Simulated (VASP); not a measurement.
Runs of VASP 6.6.1 on Sn3O. Symmetry: Fm-3m, No. 225, cubic system. Conventional cell: a = 7.009 Å, b = 7.009 Å, c = 7.009 Å, α = 90.00°, β = 90.00°, γ = 90.00°. Around Sn (site symmetry m-3m) lie 8 Sn at 3.04 Å. Sn (site symmetry -43m) is surrounded by 4 Sn at 3.04 Å and 4 O at 3.04 Å. Around O (site symmetry m-3m) lie 8 Sn at 3.04 Å. The cell was built by a generator and needn't be a form met in nature.

```csv
task,cell,k mesh,cutoff (eV),mesh quality,gap on the mesh (eV),pressure (GPa),relaxed volume (Å³/atom)
relaxation of cell and atoms,relaxed,10 × 10 × 10,600,not flagged,-,0.0,(a)
single point,"Fm-3m, 21.52 Å³/atom",4 × 4 × 4,520,coarse,none,-0.2,-
relaxation of cell and atoms,relaxed,4 × 4 × 4,600,coarse,-,0.0,(b)
single point,"Fm-3m, 24.19 Å³/atom",4 × 4 × 4,520,coarse,none,-5.8,-
single point,"Fm-3m, 21.41 Å³/atom",10 × 10 × 10,520,not flagged,none,-0.1,-
```

Alike in all rows: level PBE; potentials or basis VASP PAW PBE potentials, release 64 (Sn_d, O); no spin polarisation; smearing gaussian 0.1 eV.

Question: Fill in the values left out.

Answer: (a) 21.38; (b) 21.45.

Caveats: some runs use coarse meshes; the bands computed are all filled at some k points, so no gap is given (some runs).

A k mesh can miss the band edges, and the runs leave out spin-orbit coupling on Sn.

A gap of «none» marks a metal or a gap under the smearing width.

Wall times with 4 atoms in the input: PBE single point (3 runs), 19 to 72 s each; PBE cell relaxation (2 runs), 50 s to 2.8 min each. They ran on one MPI rank of Intel Xeon 6975P-C (Granite Rapids). Launch command: `mpirun -np 1 vasp_std > vasp.out`. Each time covers all that its run computed. The hosts were shared with other jobs.

Checking the settings:

There is a warning in the output of one of the VASP runs behind these results (Sn3O, PBE, 4×4×4 mesh):

```
Your highest band is occupied at some k-points! Unless you are
performing a calculation for an insulator or semiconductor, without
unoccupied bands, you have included TOO FEW BANDS!! Please increase
the parameter NBANDS in file INCAR to ensure that the highest band
is unoccupied at all k-points. It is always recommended to include
a few unoccupied bands to accelerate the convergence of
molecular-dynamics runs (even for insulators or semiconductors),
since the presence of unoccupied bands improves wavefunction
prediction and helps to suppress 'band-crossings'.
```

With 28 bands the highest one wasn't always empty. A run without an empty band can't tell whether further states should be occupied, and if they should, its results are off.

The run was repeated with this line in the INCAR, and nothing else changed:

```
NBANDS = 40
```

The warning no longer appears.

|  | first run | second run |
| --- | --- | --- |
| relaxed volume per atom (Å³) | 21.45 | 21.45 |

Here the values hardly move, which could only be known by checking.

Both runs used VASP 6.6.1, the later one in a build with local bug fixes. The second took 128 s on one core of an Intel Xeon Platinum 8259CL, on a shared host.
